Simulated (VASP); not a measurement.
# Germanium: GW quasiparticle gap, part 2 of 4

How does the gap of Germanium change from the starting functional to GW? The cell has space group Fd-3m. The start is a cell from a database of measured crystal structures.

VASP 6.6.1, plane waves and PAW; the level of theory is named at each step.

So far, quasiparticle gap on the mesh (eV): step 3 (G0W0, ENCUTGW 80, bands in the sums 80) 0.862. Also gap on the k-mesh (eV): step 2 (empty bands) 0.433.

### 4. Empty bands

This step: r2SCAN; plane waves and PAW (Ge_d_GW) (VASP 6.6.1).

The empty bands are made again, for the run that follows.

The input, INCAR:

```
SYSTEM = Ge
PREC = Accurate
ENCUT = 400
ISMEAR = 0
SIGMA = 0.01
LREAL = .FALSE.
METAGGA = R2SCAN
LASPH = .TRUE.
NBANDS = 104
ALGO = Exact
NELM = 1
LWAVE = .TRUE.
LCHARG = .FALSE.
LOPTICS = .TRUE.
NEDOS = 1000
CSHIFT = 0.1
```

The input, POSCAR:

```
Ge
1.0
    0.0000000000      2.8289100000      2.8289100000
    2.8289100000      0.0000000000      2.8289100000
    2.8289100000      2.8289100000      0.0000000000
Ge
2
Direct
    0.7500000000      0.7500000000      0.7500000000
    0.5000000000      0.5000000000      0.5000000000
```

The input, KPOINTS:

```
Automatic mesh
0
Gamma
4 4 4
0 0 0
```

The projector-augmented-wave data sets are Ge_d_GW (PBE family, release 64).

The run is started by

```console
> mpirun -np 8 vasp_std
```

Output:

```text
[banner, memory and clock lines left out]
running    8 mpi-ranks, on    1 nodes
[...]
[... a notice as in an earlier step ...]

 [... a notice as in an earlier step ...]

 LDA part: xc-table for (None), standard interpolation
 found WAVECAR, reading the header
  number of bands has changed, file:    20 present:   104
  trying to continue reading WAVECAR, but it might fail
 POSCAR, INCAR and KPOINTS ok, starting setup
[...]
reading WAVECAR
 random initialization beyond band           20
 the WAVECAR file was read successfully
 initial charge from wavefunction
 entering main loop
       N       E                     dE             d eps       ncg     rms          rms(c)
DIA:   1    -0.275048919212E+02   -0.27505E+02    0.00000E+00     0   0.000E+00
   1 F= -.27504892E+02 E0= -.27504892E+02  d E =-.449924E-54
 writing wavefunctions
 optical routines
 imaginary and real dielectric function
 direction            1
 direction            2
 direction            3
```

It took 12 s on 8 MPI ranks of Intel Xeon Platinum 8375C at 2.90GHz (Ice Lake), shared host; peak memory 1.1 GiB.

From OUTCAR (step 4):

```text
  Total        0.0899969      0.0899969      0.0899969     -0.0000000     -0.0000000     -0.0000000
  in kB        3.1845701      3.1845701      3.1845701     -0.0000000     -0.0000000     -0.0000000
  external PRESSURE =       3.1845701 kB  Pullay stress =       0.0000000 kB

 POSITION                                       TOTAL-FORCE (eV/Angst)
 -----------------------------------------------------------------------------------
      4.24336      4.24336      4.24336        -0.000000      0.000000      0.000000
      2.82891      2.82891      2.82891         0.000000     -0.000000     -0.000000
 -----------------------------------------------------------------------------------
    total drift:                                0.000000      0.000000      0.000000

  FREE ENERGIE OF THE ION-ELECTRON SYSTEM (eV)
  ---------------------------------------------------
  free  energy   TOTEN  =       -27.5048919212 eV

  energy  without entropy=      -27.5048919212  energy(sigma->0) =      -27.50489192

[... 1 part as in an earlier step ...]

[... 2 further parts left out ...]
[key lines of the parts left out:]
E-fermi :   2.8878
```

WAVECAR now holds 104 bands for 28 electrons.

### 5. G0W0, ENCUTGW 100, bands in the sums 104

This step: G0W0 on r2SCAN; plane waves and PAW (Ge_d_GW) (VASP 6.6.1).

ENCUTGW rises to 100 eV and the bands with it, to about the number of plane waves under that cutoff.

The input, INCAR:

```
SYSTEM = Ge
PREC = Accurate
ENCUT = 400
ISMEAR = 0
SIGMA = 0.01
LREAL = .FALSE.
METAGGA = R2SCAN
LASPH = .TRUE.
NBANDS = 104
ALGO = EVGW0
NELMGW = 1
ENCUTGW = 100
NOMEGA = 64
PRECFOCK = Fast
NBANDSGW = 24
LWAVE = .FALSE.
LCHARG = .FALSE.
```

POSCAR is that of step 4.

KPOINTS is that of step 4.

The run is started by

```console
> mpirun -np 8 vasp_std
```

Output:

```text
[banner, memory and clock lines left out]
running    8 mpi-ranks, on    1 nodes
[...]
[... a notice as in an earlier step ...]

 [... a notice as in an earlier step ...]

|                                                                             |
|           W    W    AA    RRRRR   N    N  II  N    N   GGGG   !!!           |
|           W    W   A  A   R    R  NN   N  II  NN   N  G    G  !!!           |
|           W    W  A    A  R    R  N N  N  II  N N  N  G       !!!           |
|           W WW W  AAAAAA  RRRRR   N  N N  II  N  N N  G  GGG   !            |
|           WW  WW  A    A  R   R   N   NN  II  N   NN  G    G                |
|           W    W  A    A  R    R  N    N  II  N    N   GGGG   !!!           |
|                                                                             |
|     The default for ENCUTGWSOFT is different in this version of VASP.       |
|     please manually set ENCUTGWSOFT =100 in the INCAR file.                 |
[...]
total number of BLAS operations         78.15 Gflops
NQ=   4    0.2500    0.2500    0.0000,
|.........|.........|.........|.........|.........|.........|.........|.........
 performed       1182000 updates of chi_q(r,r)
 total number of BLAS operations        105.98 Gflops
NQ=   5    0.5000    0.2500    0.0000,
|.........|.........|.........|.........|.........|.........|.........|.........
 performed       1632000 updates of chi_q(r,r)
 total number of BLAS operations        144.99 Gflops
NQ=   6   -0.2500    0.2500    0.0000,
|.........|.........|.........|.........|.........|.........|.........|.........
 performed       2042000 updates of chi_q(r,r)
 total number of BLAS operations        175.92 Gflops
NQ=   7    0.5000    0.5000    0.0000,
|.........|.........|.........|.........|.........|.........|.........|.........
 performed       2313000 updates of chi_q(r,r)
 total number of BLAS operations        201.21 Gflops
NQ=   8   -0.2500    0.5000    0.2500,
|.........|.........|.........|.........|.........|.........|.........|.........
 performed       2644000 updates of chi_q(r,r)
 total number of BLAS operations        232.10 Gflops
 resolving degeneracies of screened two electron integrals

 calculate QP shifts <psi_nk| G(iteration)W_0 |psi_nk>: iteration 1
 entering main loop
[key lines of the parts left out:]
E-fermi :   2.9964
```

The job ended after 37 s (8 MPI ranks; peak memory 1.2 GiB).

From OUTCAR (step 5):

```text
 QP shifts <psi_nk| G(iteration)W_0 |psi_nk>: iteration 1
 for sc-GW calculations column KS-energies equals QP-energies in previous step
 and V_xc(KS)=  KS-energies - (<T + V_ion + V_H > + <T+V_H+V_ion>^1  + <V_x>^1)
 k-point   1 :       0.0000    0.0000    0.0000
  band No.  KS-energies  QP-energies   sigma(KS)   V_xc(KS)     V^pw_x(r,r')   Z            occupation Imag(sigma)
    ...
     11     -10.5346     -10.4492     -11.7375     -11.8631     -17.8911       0.6801       2.0000       0.9423
     12       2.7797       2.6091     -12.3876     -12.1702     -13.4010       0.7851       2.0000       0.0685
     13       2.7797       2.6091     -12.3876     -12.1702     -13.4010       0.7851       2.0000       0.0685
     14       2.7797       2.6091     -12.3876     -12.1702     -13.4010       0.7851       2.0000       0.0685
     15       3.2130       3.7848     -11.7580     -12.4944      -7.9690       0.7764       0.0000      -0.0588
     16       5.4852       5.6783     -10.3711     -10.6211      -6.3150       0.7726       0.0000      -0.0924
     17       5.4852       5.6783     -10.3711     -10.6211      -6.3150       0.7726       0.0000      -0.0924
     18       5.4852       5.6783     -10.3711     -10.6211      -6.3150       0.7726       0.0000      -0.0924
    ...

[... 1 part as in an earlier step ...]

[... 2 further parts left out ...]
[key lines of the parts left out:]
E-fermi :   2.9964
```

The gap is now 0.885 eV, +23 meV against the GW run before. The band edges change places after GW: the least gap now runs from band 12 at Γ to band 15 at (0.5, 0, 0), while the states that bound the starting gap (band 12 at Γ, band 15 at Γ) lie 1.176 eV apart. Spin-orbit coupling is left out. VASP warns that the automatic setting of its frequency mesh failed and advises more k points, so the value is in doubt.

### 6. Empty bands

This step: r2SCAN; plane waves and PAW (Ge_d_GW) (VASP 6.6.1).

The empty bands are made again, for the run that follows.

The input, INCAR:

```
SYSTEM = Ge
PREC = Accurate
ENCUT = 400
ISMEAR = 0
SIGMA = 0.01
LREAL = .FALSE.
METAGGA = R2SCAN
LASPH = .TRUE.
NBANDS = 136
ALGO = Exact
NELM = 1
LWAVE = .TRUE.
LCHARG = .FALSE.
LOPTICS = .TRUE.
NEDOS = 1000
CSHIFT = 0.1
```

POSCAR is that of step 5.

KPOINTS is that of step 5.

The run is started by

```console
> mpirun -np 8 vasp_std
```

Output:

```text
[banner, memory and clock lines left out]
running    8 mpi-ranks, on    1 nodes
[...]
[... a notice as in an earlier step ...]

 [... a notice as in an earlier step ...]

 LDA part: xc-table for (None), standard interpolation
 found WAVECAR, reading the header
  number of bands has changed, file:    20 present:   136
  trying to continue reading WAVECAR, but it might fail
 POSCAR, INCAR and KPOINTS ok, starting setup
[...]
reading WAVECAR
 random initialization beyond band           20
 the WAVECAR file was read successfully
 initial charge from wavefunction
 entering main loop
       N       E                     dE             d eps       ncg     rms          rms(c)
[... 1 cycle as in an earlier step ...]
   1 F= -.27504892E+02 E0= -.27504892E+02  d E =-.903710E-76
 writing wavefunctions
 optical routines
 imaginary and real dielectric function
 direction            1
 direction            2
 direction            3
```

Elapsed: 11 s, on 8 MPI ranks; peak memory 1.1 GiB.

Parts of OUTCAR (step 6):

```text
  Total        0.0899969      0.0899969      0.0899969      0.0000000      0.0000000      0.0000000
  in kB        3.1845701      3.1845701      3.1845701      0.0000000      0.0000000      0.0000000
  external PRESSURE =       3.1845701 kB  Pullay stress =       0.0000000 kB

 POSITION                                       TOTAL-FORCE (eV/Angst)
 -----------------------------------------------------------------------------------
      4.24336      4.24336      4.24336        -0.000000     -0.000000     -0.000000
      2.82891      2.82891      2.82891         0.000000      0.000000      0.000000
 -----------------------------------------------------------------------------------
    total drift:                                0.000000      0.000000      0.000000

[... 3 parts as in an earlier step ...]

[... 2 further parts left out ...]
[key lines of the parts left out:]
E-fermi :   2.9089
```

WAVECAR now holds 136 bands for 28 electrons.

### 7. G0W0, ENCUTGW 120, bands in the sums 136

This step: G0W0 on r2SCAN; plane waves and PAW (Ge_d_GW) (VASP 6.6.1).

ENCUTGW rises to 120 eV and the bands with it, to about the number of plane waves under that cutoff.

The input, INCAR:

```
SYSTEM = Ge
PREC = Accurate
ENCUT = 400
ISMEAR = 0
SIGMA = 0.01
LREAL = .FALSE.
METAGGA = R2SCAN
LASPH = .TRUE.
NBANDS = 136
ALGO = EVGW0
NELMGW = 1
ENCUTGW = 120
NOMEGA = 64
PRECFOCK = Fast
NBANDSGW = 24
LWAVE = .FALSE.
LCHARG = .FALSE.
```

POSCAR is that of step 6.

KPOINTS is that of step 6.

The run is started by

```console
> mpirun -np 8 vasp_std
```

Output:

```text
[banner, memory and clock lines left out]
running    8 mpi-ranks, on    1 nodes
[...]
[... a notice as in an earlier step ...]

 [... a notice as in an earlier step ...]

|                                                                             |
|           W    W    AA    RRRRR   N    N  II  N    N   GGGG   !!!           |
|           W    W   A  A   R    R  NN   N  II  NN   N  G    G  !!!           |
|           W    W  A    A  R    R  N N  N  II  N N  N  G       !!!           |
|           W WW W  AAAAAA  RRRRR   N  N N  II  N  N N  G  GGG   !            |
|           WW  WW  A    A  R   R   N   NN  II  N   NN  G    G                |
|           W    W  A    A  R    R  N    N  II  N    N   GGGG   !!!           |
|                                                                             |
|     The default for ENCUTGWSOFT is different in this version of VASP.       |
|     please manually set ENCUTGWSOFT =120 in the INCAR file.                 |
[...]
total number of BLAS operations        170.94 Gflops
NQ=   4    0.2500    0.2500    0.0000,
|.........|.........|.........|.........|.........|.........|.........|.........
 performed       1577000 updates of chi_q(r,r)
 total number of BLAS operations        235.13 Gflops
NQ=   5    0.5000    0.2500    0.0000,
|.........|.........|.........|.........|.........|.........|.........|.........
 performed       2174000 updates of chi_q(r,r)
 total number of BLAS operations        318.38 Gflops
NQ=   6   -0.2500    0.2500    0.0000,
|.........|.........|.........|.........|.........|.........|.........|.........
 performed       2719000 updates of chi_q(r,r)
 total number of BLAS operations        401.42 Gflops
NQ=   7    0.5000    0.5000    0.0000,
|.........|.........|.........|.........|.........|.........|.........|.........
 performed       3081000 updates of chi_q(r,r)
 total number of BLAS operations        447.42 Gflops
NQ=   8   -0.2500    0.5000    0.2500,
|.........|.........|.........|.........|.........|.........|.........|.........
 performed       3521000 updates of chi_q(r,r)
 total number of BLAS operations        520.51 Gflops
 resolving degeneracies of screened two electron integrals

 calculate QP shifts <psi_nk| G(iteration)W_0 |psi_nk>: iteration 1
 entering main loop
[key lines of the parts left out:]
E-fermi :   2.9964
```

Elapsed: 45 s, on 8 MPI ranks; peak memory 1.3 GiB.

OUTCAR, selected parts (step 7):

```text
 QP shifts <psi_nk| G(iteration)W_0 |psi_nk>: iteration 1
 for sc-GW calculations column KS-energies equals QP-energies in previous step
 and V_xc(KS)=  KS-energies - (<T + V_ion + V_H > + <T+V_H+V_ion>^1  + <V_x>^1)
 k-point   1 :       0.0000    0.0000    0.0000
  band No.  KS-energies  QP-energies   sigma(KS)   V_xc(KS)     V^pw_x(r,r')   Z            occupation Imag(sigma)
    ...
     11     -10.5346     -10.4966     -11.8072     -11.8631     -17.8911       0.6800       2.0000       0.9433
     12       2.7797       2.5284     -12.4905     -12.1702     -13.4010       0.7845       2.0000       0.0812
     13       2.7797       2.5284     -12.4905     -12.1702     -13.4010       0.7845       2.0000       0.0812
     14       2.7797       2.5284     -12.4905     -12.1702     -13.4010       0.7845       2.0000       0.0812
     15       3.2130       3.6963     -11.8713     -12.4944      -7.9690       0.7756       0.0000      -0.0419
     16       5.4852       5.6214     -10.4447     -10.6211      -6.3150       0.7719       0.0000      -0.0824
     17       5.4852       5.6214     -10.4447     -10.6211      -6.3150       0.7719       0.0000      -0.0824
     18       5.4852       5.6214     -10.4447     -10.6211      -6.3150       0.7719       0.0000      -0.0824
    ...

[... 1 part as in an earlier step ...]

[... 2 further parts left out ...]
[key lines of the parts left out:]
E-fermi :   2.9964
```

The gap is now 0.903 eV, +18 meV against the GW run before. The band edges change places after GW: the least gap now runs from band 12 at Γ to band 15 at (0.5, 0, 0), while the states that bound the starting gap (band 12 at Γ, band 15 at Γ) lie 1.168 eV apart. Spin-orbit coupling is left out. VASP warns that the automatic setting of its frequency mesh failed and advises more k points, so the value is in doubt.

### 8. Empty bands

This step: r2SCAN; plane waves and PAW (Ge_d_GW) (VASP 6.6.1).

The empty bands are made again, for the run that follows.

The input, INCAR:

```
SYSTEM = Ge
PREC = Accurate
ENCUT = 400
ISMEAR = 0
SIGMA = 0.01
LREAL = .FALSE.
METAGGA = R2SCAN
LASPH = .TRUE.
NBANDS = 184
ALGO = Exact
NELM = 1
LWAVE = .TRUE.
LCHARG = .FALSE.
LOPTICS = .TRUE.
NEDOS = 1000
CSHIFT = 0.1
```

POSCAR is that of step 7.

KPOINTS is that of step 7.

The run is started by

```console
> mpirun -np 8 vasp_std
```

Output:

```text
[banner, memory and clock lines left out]
running    8 mpi-ranks, on    1 nodes
[...]
[... a notice as in an earlier step ...]

 [... a notice as in an earlier step ...]

 LDA part: xc-table for (None), standard interpolation
 found WAVECAR, reading the header
  number of bands has changed, file:    20 present:   184
  trying to continue reading WAVECAR, but it might fail
 POSCAR, INCAR and KPOINTS ok, starting setup
[...]
reading WAVECAR
 random initialization beyond band           20
 the WAVECAR file was read successfully
 initial charge from wavefunction
 entering main loop
       N       E                     dE             d eps       ncg     rms          rms(c)
DIA:   1    -0.275048919211E+02   -0.27505E+02    0.00000E+00     0   0.000E+00
   1 F= -.27504892E+02 E0= -.27504892E+02  d E =-.822187-123
 writing wavefunctions
 optical routines
 imaginary and real dielectric function
 direction            1
 direction            2
 direction            3
```

The job ended after 14 s (8 MPI ranks; peak memory 1.1 GiB; 1.7 min of CPU time).

Parts of OUTCAR (step 8):

```text
  Total        0.0899969      0.0899969      0.0899969     -0.0000000     -0.0000000     -0.0000000
  in kB        3.1845705      3.1845705      3.1845705     -0.0000000     -0.0000000     -0.0000000
  external PRESSURE =       3.1845705 kB  Pullay stress =       0.0000000 kB

  FREE ENERGIE OF THE ION-ELECTRON SYSTEM (eV)
  ---------------------------------------------------
  free  energy   TOTEN  =       -27.5048919211 eV

  energy  without entropy=      -27.5048919211  energy(sigma->0) =      -27.50489192

[... 2 parts as in an earlier step ...]

[... 2 further parts left out ...]
[key lines of the parts left out:]
E-fermi :   2.9456
```

WAVECAR now holds 184 bands for 28 electrons.

### Following up the warning on the frequency grid

Before these numbers are used, one warning in the log of the run of step 7 needs an answer:

```text
 -----------------------------------------------------------------------------
|                                                                             |
|           W    W    AA    RRRRR   N    N  II  N    N   GGGG   !!!           |
|           W    W   A  A   R    R  NN   N  II  NN   N  G    G  !!!           |
|           W    W  A    A  R    R  N N  N  II  N N  N  G       !!!           |
|           W WW W  AAAAAA  RRRRR   N  N N  II  N  N N  G  GGG   !            |
|           WW  WW  A    A  R   R   N   NN  II  N   NN  G    G                |
|           W    W  A    A  R    R  N    N  II  N    N   GGGG   !!!           |
|                                                                             |
|     Automatic setting of frequency mesh for GW failed. Frequency mesh       |
|     properly not suitable for determining QP energies. Consider             |
|     increasing number of kpoints.                                           |
|                                                                             |
 -----------------------------------------------------------------------------
```

NOMEGA = 64 has to cover frequencies up to 199 eV, and near 10 eV its points are 0.37 eV apart. Its first step, 0.29 eV, is too large beside a starting gap of 0.43 eV. The warning suggests more k points, but the grid itself can be refined on the same mesh. A coarse grid also brings a wide broadening, because the default CSHIFT goes as OMEGAMAX/NOMEGA, and that shifts the quasiparticle levels.

The rerun takes more frequencies, sets the end of the grid's dense part (OMEGAMAX), and fixes CSHIFT so that grid and broadening can be tested one at a time. After a fresh ground state and empty bands, the GW step runs with these changes:

```diff
-NOMEGA = 64
+NOMEGA = 384
+MAXMEM = 1400
+OMEGAMAX = 30
+CSHIFT = 0.2
```

MAXMEM only caps each rank's memory. Started by `mpirun -np 8 vasp_std`, it gives these band edges in OUTCAR:

```text
 k-point   1 :       0.0000    0.0000    0.0000
  band No.  KS-energies  QP-energies   sigma(KS)   V_xc(KS)     V^pw_x(r,r')   Z            occupation Imag(sigma)
    ...
     14       2.7797       2.5529     -12.4623     -12.1702     -13.4010       0.7765       2.0000       0.0164
    ...
 k-point   3 :       0.5000    0.0000    0.0000
  band No.  KS-energies  QP-energies   sigma(KS)   V_xc(KS)     V^pw_x(r,r')   Z            occupation Imag(sigma)
    ...
     15       3.2337       3.4278     -10.6317     -10.8813      -6.8673       0.7778       0.0000      -0.0451
```

All runs of the test:

| run | NOMEGA | OMEGAMAX (eV) | CSHIFT (eV) | spacing near 10 eV (eV) | grid warning | gap (eV) | wall time |
| --- | --- | --- | --- | --- | --- | --- | --- |
| first run | 64 | default | default | 0.37 | yes | 0.903 | 45 s |
| the same again | 64 | default | default | 0.37 | yes | 0.903 | 23 s |
| test | 192 | 30 | 0.4 | 0.16 | no | 0.895 | 33 s |
| test | 192 | 30 | 0.2 | 0.16 | no | 0.877 | 34 s |
| rerun | 384 | 30 | 0.2 | 0.15 | no | 0.875 | 40 s |

Doubling the grid from 192 to 384 points moves the gap by 2 meV, and the warning is gone. By the logs the larger grid is hardly any finer near 10 eV, so it doesn't test the spacing there. Halving the broadening from 0.4 to 0.2 eV moves it by 18 meV. Apart from that spacing, that leaves about 0.02 eV of doubt from the frequency integration. The first run was on 8 MPI ranks of Intel Xeon Platinum 8375C at 2.90GHz (Ice Lake), shared host. The new runs used another build of VASP 6.6.1, on 8 MPI ranks of AMD EPYC (Zen 4) in a virtual machine, shared host.

Each of these GW runs was repeated in this way:

| run | first gap (eV) | rerun (eV) | change (eV) | direct gap (eV) | NOMEGA | last doubling (eV) | wall time, on various hosts |
| --- | --- | --- | --- | --- | --- | --- | --- |
| G0W0 on r2SCAN, 80 bands, ENCUTGW 80 eV | 0.862 | 0.837 | -0.026 | 1.196 → 1.173 | 64 → 384 | -0.002 | 27 s (8 ranks) → 4 min (8 ranks) |
| G0W0 on r2SCAN, 104 bands, ENCUTGW 100 eV (step 5) | 0.885 | 0.859 | -0.026 | 1.176 → 1.155 | 64 → 384 | -0.002 | 37 s (8 ranks) → 33 s (8 ranks) |
| G0W0 on r2SCAN, 136 bands, ENCUTGW 120 eV (step 7) | 0.903 | 0.875 | -0.028 | 1.168 → 1.141 | 64 → 384 | -0.002 | 45 s (8 ranks) → 40 s (8 ranks) |

The largest change is 0.028 eV, so the coarse grid happened to matter little for the gaps themselves, which only the reruns could show. Differences between these gaps change by up to 0.003 eV. The reruns keep the bands, response cutoff and k mesh of the first, so they say nothing about convergence in those.

[end of part 2 of 4]

[Lines on the potential files, build, host, timing and source positions are cut from VASP's logs without a mark.]

[Logs are printed without paths, hosts, clocks, repeated set-up lines and the standing remarks that a program may print on its own settings, such as how far it seeks lower states.]

[Hosts, paths, dates, database ids (printed as entryN), source tags and the programs' standing remarks are cut or masked in the printed files.]

[Pressures printed for these runs are not shown converged in the cutoff: they can be off by several GPa and have the wrong sign.]
